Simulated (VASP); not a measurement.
Here is a VASP 6.6.1 calculation.

The input INCAR:

```
SYSTEM = Re3Hg
  PREC = Accurate
  ENCUT = 600
  EDIFF = 1E-6
  ISMEAR = 0
  SIGMA = 0.1
  LREAL = .False.
  LASPH = .True.
  NELM = 80
  ALGO = Normal
  ISIF = 3
  LWAVE = .False.
  LCHARG = .False.
  GGA = PE
  IBRION = 2
  NSW = 90
  EDIFFG = -0.04
```

File KPOINTS:

```
regular mesh
0
Gamma
  4 4 4
  0 0 0
```

POSCAR

```
Re3Hg
1.0
    4.0534715280      0.0000000000      0.0000000000
    0.0000000000      4.0534715280      0.0000000000
    0.0000000000      0.0000000000      4.0534715280
Re Hg
3 1
Direct
    0.0000000000      0.5000000000      0.5000000000
    0.5000000000      0.0000000000      0.5000000000
    0.5000000000      0.5000000000      0.0000000000
    0.0000000000      0.0000000000      0.0000000000
```

Potentials or basis: VASP PAW PBE potentials, release 64 (Re, Hg).

Launch:

```console
$ cat potpaw_PBE.64/Re/POTCAR potpaw_PBE.64/Hg/POTCAR > POTCAR
$ mpirun -np 1 vasp_std > vasp.out
```

(1) Predict the space group after relaxing (to 0.05 Å).

(2) Predict the relaxed cell.

(3) Predict the relaxed volume.

## Answers

(1) Pm-3m (No. 221).

(2) a = 3.991 Å, b = 3.991 Å, c = 3.991 Å, α = 90.00°, β = 90.00°, γ = 90.00°.

(3) 15.89 Å³/atom.

Caveat: the k points lie up to 0.39 Å⁻¹ apart in the final cell.

The PBE cell relaxation behind this (4 atoms in its input) took 42 s of wall time on one MPI rank of Intel Xeon Platinum 8488C (Sapphire Rapids). The host was shared with other jobs, which can slow a run.

Checking the settings:

There is a warning in the output of the VASP run above:

```
Your highest band is occupied at some k-points! Unless you are
performing a calculation for an insulator or semiconductor, without
unoccupied bands, you have included TOO FEW BANDS!! Please increase
the parameter NBANDS in file INCAR to ensure that the highest band
is unoccupied at all k-points. It is always recommended to include
a few unoccupied bands to accelerate the convergence of
molecular-dynamics runs (even for insulators or semiconductors),
since the presence of unoccupied bands improves wavefunction
prediction and helps to suppress 'band-crossings'.
```

With 20 bands the highest one wasn't always empty. A run without an empty band can't tell whether further states should be occupied, and if they should, its results are off.

The run was repeated with this line in the INCAR, all else as before:

```
NBANDS = 28
```

The warning no longer appears.

|  | first run | second run |
| --- | --- | --- |
| relaxed volume per atom (Å³) | 15.89 | 15.90 |
| relaxed length of the first cell vector (Å) | 3.991 | 3.991 |

Here the values hardly move, which could only be known by checking.

Both runs used VASP 6.6.1, the later one in a build with local bug fixes. The second took 51 s on one core of an Intel Xeon 6975P-C, on a shared host.
